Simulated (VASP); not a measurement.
# VASP on Ce3B: levels and jobs varied

Aim: see what Ce3B gives as the level of theory, the job and the settings change. The steps: relaxation of the start cell, second relaxation, reference run, bands along the symmetry lines (PBE + D2), density of states (LAK), ionic relaxation at fixed cell (LDA, atoms displaced) with a changed input, relaxing cell and atoms (PW91, cell strained, through ASE) with a changed input and density of states (RPBE + D3(BJ) + SOC) with a changed input. The cell is invented: it takes the structure of a Materials Project entry for Ce3Al (space group 221 there), with some of its atoms replaced by other elements, volume scaled by an estimate. It may not be a known or stable phase.

Program: VASP 6.6.1. Level of theory: PBE, spin-polarised from a ferromagnetic start; plane waves and PAW (Ce, B), in the first sound run; inputs show where later runs differ. Results are calculated unless marked as measured.

The structure was built from a prototype and need not be the compound's stable phase.

**1. Set-up**

Before any relaxation, the start is as follows. It takes space group Pm-3m (No. 221, cubic). The conventional cell has a = 4.575 Å, b = 4.575 Å, c = 4.575 Å, α = 90.00°, β = 90.00°, γ = 90.00°. Nearest to Ce lie 8 Ce at 3.24 Å and 4 B at 3.24 Å. B has 12 Ce at 3.24 Å nearest. It derives from Ce3Al. It takes the structure of a Materials Project entry for Ce3Al (space group 221 there), with some of its atoms replaced by other elements, volume scaled by an estimate. Farther neighbours are not listed.

Coordinates:

```cif
data_structure
_symmetry_space_group_name_H-M 'P 1'
_symmetry_Int_Tables_number 1
_cell_length_a 4.5752
_cell_length_b 4.5752
_cell_length_c 4.5752
_cell_angle_alpha 90.000
_cell_angle_beta 90.000
_cell_angle_gamma 90.000
_cell_volume 95.77
loop_
_atom_site_label
_atom_site_type_symbol
_atom_site_fract_x
_atom_site_fract_y
_atom_site_fract_z
_atom_site_occupancy
Ce1 Ce 0.50000 0.50000 0.00000 1
Ce2 Ce 0.50000 0.00000 0.50000 1
Ce3 Ce 0.00000 0.50000 0.50000 1
B4 B 0.00000 0.00000 0.00000 1
```

**2. Relaxation of the start cell**

Properties are meant for the cell that this level of theory prefers, so cell and atoms are relaxed first (ISIF = 3) until forces and stress are small; EDIFFG sets the threshold. PBE, the usual starting point, adds the gradient of the density.

The input, INCAR:

```
SYSTEM = Ce3B
PREC = Accurate
ENCUT = 420
EDIFF = 1E-06
NELM = 100
ISMEAR = -1
SIGMA = 0.05
LREAL = .FALSE.
ALGO = Normal
GGA = PE
ISPIN = 2
MAGMOM = 1 1 1 0
LMAXMIX = 6
LORBIT = 11
LWAVE = .FALSE.
LCHARG = .FALSE.
KPAR = 2
IBRION = 2
NSW = 60
ISIF = 3
EDIFFG = -0.01
```

The input, POSCAR:

```
Ce3B
1.0
    4.5751570000      0.0000000000      0.0000000000
    0.0000000000      4.5751570000      0.0000000000
    0.0000000000      0.0000000000      4.5751570000
Ce B
3 1
Direct
    0.5000000000      0.5000000000      0.0000000000
    0.5000000000      0.0000000000      0.5000000000
    0.0000000000      0.5000000000      0.5000000000
    0.0000000000      0.0000000000      0.0000000000
```

The input, KPOINTS:

```
Automatic mesh
0
Gamma
5 5 5
0 0 0
```

Potentials, in the order of the species: Ce and B (PBE family, release 64).

Started as:

```
mpirun -np 2 vasp_std
```

What it wrote:

```text
[banner, memory and clock lines left out]
running    2 mpi-ranks, on    1 nodes
 distrk:  each k-point on    1 cores,    2 groups
 distr:  one band on    1 cores,    1 groups

 POSCAR found type information on POSCAR CeB
 POSCAR found :  2 types and       4 ions
 LDA part: xc-table for (Slater+PW92), standard interpolation
 POSCAR, INCAR and KPOINTS ok, starting setup
 FFT: planning ... GRIDC
 FFT: planning ... GRID_SOFT
 FFT: planning ... GRID
 WAVECAR not read
 entering main loop
       N       E                     dE             d eps       ncg     rms          rms(c)
DAV:   1     0.409319463145E+03    0.40932E+03   -0.13849E+04  1000   0.162E+03
DAV:   2     0.433865086087E+02   -0.36593E+03   -0.36038E+03  1520   0.345E+02
DAV:   3    -0.199378217984E+02   -0.63324E+02   -0.62670E+02  1640   0.167E+02
DAV:   4    -0.241926052597E+02   -0.42548E+01   -0.41972E+01  1928   0.422E+01
DAV:   5    -0.245708992740E+02   -0.37829E+00   -0.37569E+00  1896   0.121E+01    0.159E+01
DAV:   6    -0.261619967432E+02   -0.15911E+01   -0.59497E+01  1489   0.337E+01    0.183E+01
DAV:   7    -0.234829780877E+02    0.26790E+01   -0.63941E+01  1737   0.395E+01    0.900E+00
DAV:   8    -0.231649176286E+02    0.31806E+00   -0.36800E+00  1792   0.109E+01    0.379E+00
DAV:   9    -0.230757868808E+02    0.89131E-01   -0.95565E-01  1936   0.515E+00    0.935E-01
DAV:  10    -0.230803898910E+02   -0.46030E-02   -0.14725E-01  1928   0.228E+00    0.892E-01
DAV:  11    -0.230886559797E+02   -0.82661E-02   -0.30862E-02  1936   0.938E-01    0.988E-01
DAV:  12    -0.231057189490E+02   -0.17063E-01   -0.60588E-02  1854   0.145E+00    0.857E-01
DAV:  13    -0.231139410225E+02   -0.82221E-02   -0.38431E-02  1816   0.121E+00    0.574E-01
DAV:  14    -0.231144687050E+02   -0.52768E-03   -0.16060E-02  1832   0.722E-01    0.489E-01
DAV:  15    -0.231141529144E+02    0.31579E-03   -0.20097E-02  1550   0.688E-01    0.254E-01
DAV:  16    -0.231153619768E+02   -0.12091E-02   -0.50498E-03  1750   0.389E-01    0.121E-01
DAV:  17    -0.231154600419E+02   -0.98065E-04   -0.16855E-03  1766   0.231E-01    0.807E-02
DAV:  18    -0.231154811540E+02   -0.21112E-04   -0.54209E-04  1832   0.141E-01    0.272E-02
DAV:  19    -0.231154785933E+02    0.25607E-05   -0.16215E-04  1814   0.751E-02    0.294E-02
DAV:  20    -0.231154814532E+02   -0.28599E-05   -0.32103E-05  1752   0.358E-02    0.132E-02
DAV:  21    -0.231154799739E+02    0.14793E-05   -0.10049E-05  1320   0.195E-02    0.295E-03
DAV:  22    -0.231154799185E+02    0.55423E-07   -0.16305E-06   978   0.102E-02
   1 F= -.23115480E+02 E0= -.23066950E+02  d E =-.231155E+02  mag=     2.9338
 curvature:   0.00 expect dE= 0.000E+00 dE for cont linesearch  0.000E+00
 trial: gam= 0.00000 g(F)=  0.000E+00 g(S)=  0.543E+00 ort = 0.000E+00 (trialstep = 0.100E+01)
 search vector abs. value=  0.543E+00
 bond charge predicted
       N       E                     dE             d eps       ncg     rms          rms(c)
DAV:   1    -0.354237188597E+02   -0.12308E+02   -0.22994E+02  1198   0.130E+02    0.282E+01
DAV:   2    -0.246259381280E+02    0.10798E+02   -0.79525E+01  1473   0.624E+01    0.104E+01
DAV:   3    -0.245960724749E+02    0.29866E-01   -0.37235E+01  1780   0.403E+01    0.881E+00
DAV:   4    -0.233983711661E+02    0.11977E+01   -0.81333E+00  1493   0.176E+01    0.200E+00
DAV:   5    -0.234167321152E+02   -0.18361E-01   -0.66094E-01  1880   0.561E+00    0.181E+00
DAV:   6    -0.233920259524E+02    0.24706E-01   -0.58884E-01  1933   0.402E+00    0.803E-01
DAV:   7    -0.233962710309E+02   -0.42451E-02   -0.54281E-02  1848   0.147E+00    0.642E-01
DAV:   8    -0.233970023952E+02   -0.73136E-03   -0.11378E-02  1896   0.575E-01    0.899E-01
DAV:   9    -0.234065681080E+02   -0.95657E-02   -0.22640E-02  1942   0.882E-01    0.571E-01
DAV:  10    -0.234057139585E+02    0.85415E-03   -0.82619E-03  1784   0.703E-01    0.323E-01
DAV:  11    -0.234063470639E+02   -0.63311E-03   -0.16371E-03  1888   0.200E-01    0.282E-01
DAV:  12    -0.234063600243E+02   -0.12960E-04   -0.38636E-04  1832   0.145E-01    0.248E-01
DAV:  13    -0.234064014283E+02   -0.41404E-04   -0.57028E-04  1673   0.149E-01    0.185E-01
DAV:  14    -0.234064372729E+02   -0.35845E-04   -0.36378E-04  1823   0.119E-01    0.146E-01
DAV:  15    -0.234066973952E+02   -0.26012E-03   -0.82574E-04  1678   0.164E-01    0.101E-01
DAV:  16    -0.234067652961E+02   -0.67901E-04   -0.15964E-04  1912   0.745E-02    0.876E-02
DAV:  17    -0.234067697536E+02   -0.44575E-05   -0.94711E-06  1632   0.241E-02    0.870E-02
DAV:  18    -0.234067777153E+02   -0.79617E-05   -0.33099E-03  1652   0.332E-01    0.526E-02
DAV:  19    -0.234068389925E+02   -0.61277E-04   -0.13603E-04  1632   0.910E-02    0.441E-02
DAV:  20    -0.234068505588E+02   -0.11566E-04   -0.84518E-05  1644   0.596E-02    0.184E-02
DAV:  21    -0.234068517444E+02   -0.11855E-05   -0.44585E-05  1595   0.387E-02    0.371E-03
DAV:  22    -0.234068524707E+02   -0.72634E-06   -0.20410E-06   839   0.141E-02
   2 F= -.23406852E+02 E0= -.23358514E+02  d E =-.291373E+00  mag=     0.9124
 trial-energy change:   -0.291373  1 .order   -0.261220   -0.543333    0.020893
 step:   0.9718(harm=  0.9630)  dis= 0.00000  next Energy=   -23.407147 (dE=-0.292E+00)
 bond charge predicted
       N       E                     dE             d eps       ncg     rms          rms(c)
DAV:   1    -0.234233006117E+02   -0.16449E-01   -0.23974E-01  1349   0.371E+00    0.135E+00
DAV:   2    -0.234471502307E+02   -0.23850E-01   -0.77989E-01  1567   0.523E+00    0.193E+00
DAV:   3    -0.234068788229E+02    0.40271E-01   -0.29293E-01  1398   0.301E+00    0.754E-02
DAV:   4    -0.234074680908E+02   -0.58927E-03   -0.78598E-03  1692   0.532E-01    0.146E-01
DAV:   5    -0.234073327164E+02    0.13537E-03   -0.52679E-04  1831   0.142E-01    0.101E-01
DAV:   6    -0.234072193507E+02    0.11337E-03   -0.69196E-04  1593   0.129E-01    0.296E-02
DAV:   7    -0.234072254683E+02   -0.61176E-05   -0.75290E-05  1967   0.421E-02    0.275E-02
DAV:   8    -0.234072341278E+02   -0.86595E-05   -0.26418E-05  1809   0.306E-02    0.317E-02
DAV:   9    -0.234072322973E+02    0.18305E-05   -0.13891E-05  1888   0.191E-02    0.219E-02
DAV:  10    -0.234072211756E+02    0.11122E-04   -0.56433E-05  1571   0.411E-02    0.937E-03
DAV:  11    -0.234072231080E+02   -0.19324E-05   -0.22059E-06   989   0.114E-02    0.419E-03
DAV:  12    -0.234072233328E+02   -0.22477E-06   -0.48278E-07   546   0.706E-03
   3 F= -.23407223E+02 E0= -.23358607E+02  d E =-.291743E+00  mag=     0.9437
 curvature:  -0.45 expect dE=-0.193E-05 dE for cont linesearch -0.193E-05
 trial: gam= 0.00000 g(F)=  0.108E-62 g(S)=  0.426E-05 ort =-0.152E-02 (trialstep = 0.994E+00)
 search vector abs. value=  0.426E-05
 reached required accuracy - stopping structural energy minimisation
```

The job ended after 2.6 min (2 MPI ranks of AMD EPYC 7R43, shared host; peak memory 0.39 GiB).

The logs omit lines about the potential files and the build; timing stands in the text.

Parts of OUTCAR (step 2):

```text
ion  position               nearest neighbor table
   1  0.500  0.500  0.000-
   2  0.500  0.000  0.500-
   3  0.000  0.500  0.500-
   4  0.000  0.000  0.000-

  LATTYP: Found a simple cubic cell.
 ALAT       =     4.5751570000

 Subroutine GETGRP returns: Found 48 space group operations
 (whereof 48 operations were pure point group operations)

The static configuration has the point symmetry O_h .

 Found     10 irreducible k-points:

   k-points           NKPTS =     10   k-points in BZ     NKDIM =     10   number of bands    NBANDS=     25

   dimension x,y,z NGX =    32 NGY =   32 NGZ =   32
   dimension x,y,z NGXF=    64 NGYF=   64 NGZF=   64

   ENCUT  =  420.0 eV  30.87 Ry    5.56 a.u.   7.65  7.65  7.65*2*pi/ulx,y,z

   NELECT =      39.0000    total number of electrons

 k-points in reciprocal lattice and weights: Automatic mesh
   0.00000000  0.00000000  0.00000000       0.008
   0.20000000  0.00000000  0.00000000       0.048
   0.40000000  0.00000000  0.00000000       0.048
   0.20000000  0.20000000  0.00000000       0.096
   0.40000000  0.20000000  0.00000000       0.192
   0.40000000  0.40000000  0.00000000       0.096
   0.20000000  0.20000000  0.20000000       0.064
   0.40000000  0.20000000  0.20000000       0.192
   0.40000000  0.40000000  0.20000000       0.192
   0.40000000  0.40000000  0.40000000       0.064

 average (electrostatic) potential at core
       1 -74.4399       2 -74.4399       3 -74.4399       4 -23.2988

 E-fermi :   9.2236

 spin component 1
 k-point     1 :       0.0000    0.0000    0.0000
  band No.  band energies     occupation
    ...
     19       7.9185      1.00000
     20       9.0668      0.95834
     21       9.0668      0.95834
     22       9.0668      0.95834
     23       9.1563      0.79364
     24       9.7587      0.00002
     25       9.7587      0.00002

 k-point     2 :       0.2000    0.0000    0.0000
  band No.  band energies     occupation
    ...
     19       8.4700      1.00000
     20       9.0749      0.95141
     21       9.0749      0.95141
     22       9.1306      0.86528
     23       9.1653      0.76235
     24       9.6425      0.00023
     25       9.7929      0.00001

 k-point     3 :       0.4000    0.0000    0.0000
  band No.  band energies     occupation
    ...
     15       7.7213      1.00000
     16       7.8041      1.00000
     17       8.1013      1.00000
     18       8.1013      1.00000
     19       9.0767      0.94973
     20       9.3222      0.12221
     21       9.4362      0.01405
     22       9.4362      0.01405
     23       9.4401      0.01300
     24       9.6931      0.00008
    ...

 k-point     4 :       0.2000    0.2000    0.0000
  band No.  band energies     occupation
    ...
     16       7.6777      1.00000
     17       7.9486      1.00000
     18       8.2635      1.00000
     19       8.3355      1.00000
     20       8.7301      0.99995
     21       9.4045      0.02614
     22       9.4105      0.02327
     23       9.4741      0.00662
     24       9.6343      0.00027
     25       9.7055      0.00007

 k-point     5 :       0.4000    0.2000    0.0000
  band No.  band energies     occupation
    ...
     16       7.9793      1.00000
     17       8.0098      1.00000
     18       8.3514      1.00000
     19       9.0724      0.95366
     20       9.1776      0.71510
     21       9.4122      0.02249
     22       9.5482      0.00151
     23       9.5842      0.00074
     24       9.6814      0.00011
     25       9.7683      0.00002

 k-point     6 :       0.4000    0.4000    0.0000
  band No.  band energies     occupation
    ...
     16       8.1447      1.00000
     17       8.3642      1.00000
     18       9.0638      0.96070
     19       9.0861      0.93995
     20       9.1927      0.64972
     21       9.2262      0.48710
     22       9.3259      0.11454
     23       9.7224      0.00005
     24       9.7361      0.00004
     25       9.8291      0.00001

  Total        0.0108455      0.0108455      0.0108455     -0.0000000     -0.0000000     -0.0000000
  in kB        0.2085939      0.2085939      0.2085939     -0.0000000     -0.0000000     -0.0000000
  external PRESSURE =       0.2085939 kB  Pullay stress =       0.0000000 kB

  energy-cutoff  :      420.00
  volume of cell :       83.30
      direct lattice vectors                 reciprocal lattice vectors
     4.367366133 -0.000000000  0.000000000     0.228970956  0.000000000  0.000000000
    -0.000000000  4.367366133  0.000000000     0.000000000  0.228970956  0.000000000
    -0.000000000 -0.000000000  4.367366133    -0.000000000 -0.000000000  0.228970956

 POSITION                                       TOTAL-FORCE (eV/Angst)
 -----------------------------------------------------------------------------------
      2.18368      2.18368      0.00000        -0.000000     -0.000000     -0.000000
      2.18368     -0.00000      2.18368        -0.000000      0.000000      0.000000
     -0.00000      2.18368      2.18368         0.000000     -0.000000      0.000000
      0.00000      0.00000      0.00000        -0.000000     -0.000000      0.000000
 -----------------------------------------------------------------------------------
    total drift:                                0.000000     -0.000000     -0.000000

  FREE ENERGIE OF THE ION-ELECTRON SYSTEM (eV)
  ---------------------------------------------------
  free  energy   TOTEN  =       -23.4072233328 eV

  energy  without entropy=      -23.3099909398  energy(sigma->0) =      -23.35860714

 reached required accuracy - stopping structural energy minimisation

 total charge
# of ion       s       p       d       f       tot
--------------------------------------------------
    1        2.063   5.581   1.345   1.059  10.049
    2        2.063   5.581   1.345   1.059  10.049
    3        2.063   5.581   1.345   1.059  10.049
    4        0.699   0.819   0.000   0.000   1.518
--------------------------------------------------
tot          6.887  17.563   4.036   3.178  31.664

 magnetization (x)
# of ion       s       p       d       f       tot
--------------------------------------------------
    1        0.002   0.001   0.043   0.236   0.282
    2        0.002   0.001   0.043   0.236   0.282
    3        0.002   0.001   0.043   0.236   0.282
    4       -0.002  -0.014   0.000   0.000  -0.017
--------------------------------------------------
tot          0.005  -0.012   0.128   0.709   0.830

[... 6 further parts left out ...]
```

CONTCAR:

```
Ce3B
   1.00000000000000
     4.3673661331395275   -0.0000000000000000    0.0000000000000000
    -0.0000000000000000    4.3673661331395275    0.0000000000000000
    -0.0000000000000000   -0.0000000000000000    4.3673661331395275
  Ce              B
     3     1
Direct
     0.5000000000000000    0.5000000000000000    0.0000000000000000
     0.5000000000000000    0.0000000000000000    0.5000000000000000
     0.0000000000000000    0.5000000000000000    0.5000000000000000
     0.0000000000000000    0.0000000000000000    0.0000000000000000
```

The magnetic state follows from one typed start and may not be the lowest. The k-mesh is coarse for a metal. Without U or exact exchange f electrons of an open shell on Ce come out too delocalised, which can shrink the cell and pin f bands at the Fermi level. LASPH is off, so gradient terms of the non-spherical density inside the spheres are left out; for open d or f shells this can shift gaps and moments. After so large a change of volume the plane waves of the start cell no longer fit, so the final stress carries a basis-set error. The run keeps the 48 symmetry operations of its start, so it cannot find a distortion of lower symmetry.

Relaxation path:

| step | energy less that of the first step (eV) | largest force (eV/Å) | pressure (GPa) | volume (Å³) |
| --- | --- | --- | --- | --- |
| 1 | 0.0000 | 0.0000 | -6.48 | 95.77 |
| 2 | -0.2914 | 0.0000 | 0.29 | 82.96 |
| 3 | -0.2917 | 0.0000 | 0.02 | 83.30 |

| conventional cell, symmetrised | before | after | change |
| --- | --- | --- | --- |
| a (Å) | 4.575 | 4.367 | -4.5 % |
| b (Å) | 4.575 | 4.367 | -4.5 % |
| c (Å) | 4.575 | 4.367 | -4.5 % |
| volume (Å³/atom) | 23.94 | 20.83 | -13.0 % |

Final coordinates:

```xyz
4
Lattice="4.3674 0.0000 0.0000 0.0000 4.3674 0.0000 0.0000 0.0000 4.3674" Properties=species:S:1:pos:R:3 pbc="T T T"
Ce    2.1837    2.1837    0.0000
Ce    2.1837    0.0000    2.1837
Ce    0.0000    2.1837    2.1837
B     0.0000    0.0000    0.0000
```

This step gave:

| Item | Value |
| --- | --- |
| electrons | 39 |
| bands | 25 |
| irreducible k-points | 10 |
| symmetry operations | 48 |
| free energy (TOTEN) | -23.41 eV |
| energy at zero smearing | -23.36 eV |
| Fermi energy | 9.224 eV |
| pressure | 0.02086 GPa |
| moment of the cell, from the last line of the log | 0.9437 μB |
| metallic, judged on the points sampled | yes |
| SCF cycles over all ionic steps | 56 |

Spin moment in the PAW sphere by atom:

| atom | spin moment in the PAW sphere (μB) |
| --- | --- |
| Ce1 | 0.282 |
| Ce2 | 0.282 |
| Ce3 | 0.282 |
| B4 | -0.017 |

It ends with forces that vanish by symmetry and a pressure of 0.02 GPa.

**Going back: LASPH was left off**

The input of the cell relaxation in step 2 doesn't set LASPH, which is off by default. Inside the PAW spheres, exchange and correlation then miss part of what the density's non-spherical shape contributes. That usually matters most for d and f shells, such as those of Ce, and VASP doesn't warn of it.

The rerun turns LASPH on. Its thresholds are tighter too, and the first input is also run with tightened thresholds, to tell their effect from the setting's. Changes to INCAR:

```diff
-EDIFF = 1E-06
+EDIFF = 1E-08
-NELM = 100
+NELM = 300
-NSW = 60
+NSW = 200
-EDIFFG = -0.01
+EDIFFG = -0.0035
+LASPH = .TRUE.
```

Started by `mpirun -np 2 vasp_std`, it ends with:

```text
DAV:  12    -0.234207772279E+02   -0.14898E-06   -0.52490E-08  1346   0.161E-03    0.102E-03
DAV:  13    -0.234207773330E+02   -0.10506E-06   -0.47089E-08  1157   0.150E-03    0.770E-04
DAV:  14    -0.234207773348E+02   -0.18490E-08   -0.88764E-09   686   0.111E-03
   3 F= -.23420777E+02 E0= -.23372657E+02  d E =-.272398E+00  mag=     1.3032
 curvature:  -0.47 expect dE=-0.604E-06 dE for cont linesearch -0.604E-06
 trial: gam=-0.00159 g(F)=  0.537E-59 g(S)=  0.128E-05 ort = 0.807E-03 (trialstep = 0.997E+00)
 search vector abs. value=  0.103E-09
 reached required accuracy - stopping structural energy minimisation
```

The runs side by side:

| run | LASPH | volume (Å³/atom) | lattice constant a (Å) | largest atomic moment (μB) | wall time |
| --- | --- | --- | --- | --- | --- |
| first run | off | 20.826 | 4.367 | 0.282 | 2.6 min |
| tighter thresholds | off | 20.835 | 4.368 | 0.283 | 1.8 min |
| rerun | on | 20.877 | 4.371 | 0.387 | 2.7 min |

The first run was on 2 MPI ranks of AMD EPYC 7R43 (Zen 3), shared host. The new runs used another build of VASP 6.6.1, on 2 MPI ranks of AMD EPYC (Zen 3) in a virtual machine, shared host.

The largest atomic moment goes from 0.282 to 0.387 μB (+37.2 %). The rerun also ends with another magnetic moment than the first run. An open f shell has many self-consistent states close together, and a small change of settings can tip a run from one into another. So part of these changes can be a change of state, and no run here is shown to hold the lowest.

(Continued in part 2 of 5.)

[Lines on the potential files, build, host, timing and source positions are cut from VASP's logs without a mark.]

[Logs are printed without paths, hosts, clocks, repeated set-up lines and the standing remarks that a program may print on its own settings, such as how far it seeks lower states.]

[Hosts, paths, dates, database ids (printed as entryN), source tags and the programs' standing remarks are cut or masked in the printed files.]

[In band tables of VASP the shares of atoms and orbitals are scaled to a sum of 1 inside the atoms' spheres.]
